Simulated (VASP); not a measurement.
Wanted: the native input for a VASP 6.6.1 run.

```yaml
Task: single point
Functional: PBE
Potentials_or_basis: VASP PAW PBE potentials, release 64 (Al, Ru_pv, H)
Cutoff: 520 eV
k_mesh: 3 × 3 × 3
Occupations: fermi-dirac, width 1 eV
Spin: no spin polarisation
Dipole_correction: no
Further_INCAR_settings: LREAL = Auto; ALGO = Normal; EDIFF = 1e-06; NBANDS = 82
```

The structure of Al8HRu8 (a cell with a defect) lies in POSCAR:

```
Al8HRu8
1.0
    6.1881700300      0.0000000000      0.0000000000
    0.0000000000      6.1881700300      0.0000000000
    0.0000000000      0.0000000000      6.1881700300
Al Ru H
8 8 1
Direct
    0.0079925082     -0.0076355368     -0.0283836739
    0.0079440286     -0.0076033787      0.5287928393
    0.0017357312      0.5017990755     -0.0007936110
    0.0017126226      0.5017830772      0.5012124723
    0.5008865278      0.0008155884     -0.0004707369
    0.5009139996      0.0008390203      0.5008884670
    0.5013498312      0.4994463606      0.0065442610
    0.5013706774      0.4994264839      0.4938807410
    0.2445323888      0.2443808093      0.2502150058
    0.2553312195      0.2545418100      0.7502096706
    0.2514843633      0.7504200721      0.2502363368
    0.2611589520      0.7416187625      0.7501949652
    0.7474901267      0.2540497421      0.2501935132
    0.7494991213      0.2528556896      0.7502200129
    0.7557746438      0.7551408538      0.2502109658
    0.7465913150      0.7459302148      0.7502171042
   -0.0510879628      0.0615126925      0.2501718590
```

One way to write it, as run:

INCAR

```
SYSTEM = Al8HRu8
PREC     = Accurate       ! precision mode
ENCUT    = 520            ! plane-wave cutoff, eV
EDIFF    = 1E-6           ! SCF threshold, eV
ISMEAR   = -1             ! smearing method
SIGMA    = 1.0            ! smearing width, eV
LREAL    = Auto         
LASPH    = .True.         ! aspherical terms in the spheres
NELM     = 80             ! most SCF steps
ALGO     = Normal         ! electronic algorithm
ISIF     = 2              ! what is computed and relaxed
LWAVE    = .False.        ! write WAVECAR
LCHARG   = .False.        ! write CHGCAR
GGA      = PE             ! functional
NBANDS   = 82             ! bands
```

KPOINTS

```
regular mesh
0
Gamma
  3 3 3
  0 0 0
```

Potentials or basis: VASP PAW PBE potentials, release 64 (Al, Ru_pv, H).

Launch:

```bash
$ cat potpaw_PBE.64/Al/POTCAR potpaw_PBE.64/Ru_pv/POTCAR potpaw_PBE.64/H/POTCAR > POTCAR
$ mpirun -np 1 vasp_std > vasp.out
```

Results of the run:

```json
{"Pressure": "1.4 GPa", "Largest force": "0.102 eV/Å", "Band gap on the k mesh": "zero (an odd number of electrons rules out a gap without spin polarisation)"}
```

Caveat: the highest band isn't always empty, so the run may have too few bands; so wide a smearing shifts energies and pressures.

Run time: 8.4 min on 1 thread of Intel(R) Xeon(R) Platinum 8488C (Sapphire Rapids), with other jobs on the host, peak memory 0.42 GiB.

Refining the calculation:

The output of the VASP run above holds a warning:

```
Your highest band is occupied at some k-points! Unless you are
performing a calculation for an insulator or semiconductor, without
unoccupied bands, you have included TOO FEW BANDS!! Please increase
the parameter NBANDS in file INCAR to ensure that the highest band
is unoccupied at all k-points. It is always recommended to include
a few unoccupied bands to accelerate the convergence of
molecular-dynamics runs (even for insulators or semiconductors),
since the presence of unoccupied bands improves wavefunction
prediction and helps to suppress 'band-crossings'.
```

With 82 bands the highest one wasn't always empty. A run without an empty band can't tell whether further states should be occupied, and if they should, its results are off.

So the calculation was run again with this line in the INCAR, all else as before:

```
NBANDS = 115
```

The warning no longer appears.

|  | first run | second run |
| --- | --- | --- |
| energy per atom, σ → 0 (eV) | -6.8878 | -6.8624 |
| pressure (GPa) | 1.41 | 2.20 |
| largest force on an atom (eV/Å) | 0.102 | 0.101 |

With the change the energy per atom rises by 0.0254 eV and the pressure rises by 0.79 GPa. As far as this setting goes, the second run's values are the better ones. The other settings and the input cell are as before, and weren't tested.

Both runs used VASP 6.6.1, the later one in a build with local bug fixes that don't change this comparison. The second took 11 min on one core of an Intel Xeon Platinum 8375C, on a shared host.
